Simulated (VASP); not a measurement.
## ZnO (zincite) with PBE: from relaxation to properties

Aim: relax ZnO (zincite) with PBE, compute its properties on that cell and hold them against experiment. The steps: full relaxation (PBE), second relaxation, density, ELF and potential (PBE), bands along the symmetry lines (PBE), density of states (PBE), zone-centre phonons (PBE), independent-particle dielectric function (PBE), core levels (PBE), bands along the symmetry lines (HSE06) and bands along the symmetry lines (TB-mBJ). The start is a cell from a database of measured crystal structures.

Main program and level: VASP 6.6.1; PBE; plane waves and PAW (Zn, O), in the first sound run; inputs show where later runs differ.

**Measured values to reproduce.**

“Local structures of polar wurtzites Zn1-xMgxO studied by Raman and 67Zn/25Mg NMR spectroscopies and by total neutron scattering” (2008, arxiv:0808.0492) reports for ZnO, wurtzite, by time-of-flight neutron powder diffraction (polycrystalline, from oxalate precursor, 298 K): lattice constant a (a, Rietveld) 3.24945 ± 1e-05 Å; lattice constant c (c, Rietveld) 5.20574 ± 3e-05 Å.

“Effect of Strain and Surface Proximity on the Acceptor Grouping in ZnO” (2023, pmc:10652265) quotes from earlier work for ZnO, wurtzite (bulk crystal): band gap (experimental band gap quoted from earlier work) about 3.38 eV [literature gap quoted in the computational methods as the target for the +U parameters …].

“Two Photon–Pumped Whispering‐Gallery Mode Lasing and Dynamic Regulation” (2019, pmc:6864518) reports for ZnO, wurtzite, by polarised confocal micro-Raman, 532 nm (single microrod grown by vapour-phase transport, unstrained, light polarised perpendicular to c, 300 K): Raman mode (E2(low)) 95 cm⁻¹ [single microrod on PET; all modes in this set lie about 4 cm-1 below usual ZnO values …]; Raman mode (A1(TO)) 374 cm⁻¹ [single microrod on PET; all modes in this set lie about 4 cm-1 below usual ZnO values …]; Raman mode (E2(high)) 434.6 cm⁻¹ [single microrod on PET; all modes in this set lie about 4 cm-1 below usual ZnO values …].

Most raw output is cut from this account.

## 1. The starting structure

Before any relaxation, the start is as follows. Symmetry: P6_3mc, No. 186, hexagonal system. The conventional cell has a = 3.249 Å, b = 3.249 Å, c = 5.206 Å, α = 90.00°, β = 90.00°, γ = 120.00°. Zn has 4 O at 1.97 to 1.98 Å nearest. O has 4 Zn at 1.97 to 1.98 Å nearest. Farther neighbours and most contacts between anions are not listed.

## 2. Full relaxation (PBE)

The start need not lie at this functional's minimum. ISIF = 3 frees volume, shape and positions, and EDIFFG sets the threshold on forces and stress at which the search stops. PBE, the usual starting point, adds the gradient of the density.

Contents of INCAR:

```
SYSTEM = ZnO
PREC = Accurate
ENCUT = 520
EDIFF = 1E-06
NELM = 100
ISMEAR = 0
SIGMA = 0.05
LREAL = .FALSE.
ALGO = Normal
GGA = PE
NBANDS = 24
LORBIT = 11
LWAVE = .FALSE.
LCHARG = .FALSE.
KPAR = 4
IBRION = 2
NSW = 60
ISIF = 3
EDIFFG = -0.01
```

Contents of POSCAR:

```
ZnO
1.0
    3.2493080000      0.0000000000      0.0000000000
   -1.6246540000      2.8139832727      0.0000000000
    0.0000000000      0.0000000000      5.2057090000
Zn O
2 2
Direct
    0.3333333333      0.6666666667      0.5000000000
    0.6666666667      0.3333333333      0.0000000000
    0.6666666667      0.3333333333      0.3790100000
    0.3333333333      0.6666666667      0.8790100000
```

Contents of KPOINTS:

```
Automatic mesh
0
Gamma
8 8 5
0 0 0
```

Potentials, in the order of the species: Zn and O (PBE family, release 64).

Launch:

```console
mpirun -np 4 vasp_std
```

The job ended after 60 s (4 MPI ranks of AMD EPYC 7R43, shared host; peak memory 0.6 GiB).

The gap is read on the k-mesh alone, so it is an upper bound where the band edges lie off the mesh. The run keeps the 12 symmetry operations of its start, so it cannot find a distortion of lower symmetry.

Relaxation path:

```tsv
step	energy less that of the first step (eV)	largest force (eV/Å)	pressure (GPa)	volume (Å³)
1	0.0000	0.0750	6.04	47.60
2	-0.0285	0.0292	-2.78	50.76
3	-0.0383	0.0021	-0.03	49.65
4	-0.0383	0.0008	0.06	49.61
5	-0.0384	0.0099	0.19	49.60
6	-0.0384	0.0133	0.10	49.60
7	-0.0384	0.0089	0.04	49.65
```

```tsv
conventional cell, symmetrised	before	after	change
a (Å)	3.249	3.289	+1.2 %
b (Å)	3.249	3.289	+1.2 %
c (Å)	5.206	5.302	+1.8 %
volume (Å³/atom)	11.90	12.41	+4.3 %
```

The relaxed structure:

```cif
data_structure
_symmetry_space_group_name_H-M 'P 1'
_symmetry_Int_Tables_number 1
_cell_length_a 3.2885
_cell_length_b 3.2885
_cell_length_c 5.3019
_cell_angle_alpha 90.000
_cell_angle_beta 90.000
_cell_angle_gamma 120.000
_cell_volume 49.65
loop_
_atom_site_label
_atom_site_type_symbol
_atom_site_fract_x
_atom_site_fract_y
_atom_site_fract_z
_atom_site_occupancy
Zn1 Zn 0.33333 0.66667 0.49970 1
Zn2 Zn 0.66667 0.33333 0.99970 1
O3 O 0.66667 0.33333 0.37931 1
O4 O 0.33333 0.66667 0.87931 1
```

Numbers from this step:

| Item | Value |
| --- | --- |
| electrons | 36 |
| bands | 24 |
| irreducible k-points | 30 |
| symmetry operations | 12 |
| free energy (TOTEN) | -17.86 eV |
| Fermi energy | 1.127 eV |
| pressure | 0.03917 GPa |
| metallic | no |
| valence top at k | 0, 0, 0 |
| conduction bottom at k | 0, 0, 0 |
| least direct gap at k | 0, 0, 0 |
| SCF cycles over all ionic steps | 51 |
| gap on the k-mesh | 0.7171 eV |
| least direct gap on the k-mesh | 0.7171 eV |

It ends with a largest force of 0.009 eV/Å and a pressure of 0.04 GPa. The volume lies +4.3 % from that of the database's start.

(Continued.)

[Lines on the potential files, build, host, timing and source positions are cut from VASP's logs without a mark.]

[Logs are printed without paths, hosts, clocks, repeated set-up lines and the standing remarks that a program may print on its own settings, such as how far it seeks lower states.]

[Hosts, paths, dates, database ids (printed as entryN), source tags and the programs' standing remarks are cut or masked in the printed files.]

[A measured line is paired with the nearest computed mode of its activity, which favours agreement.]
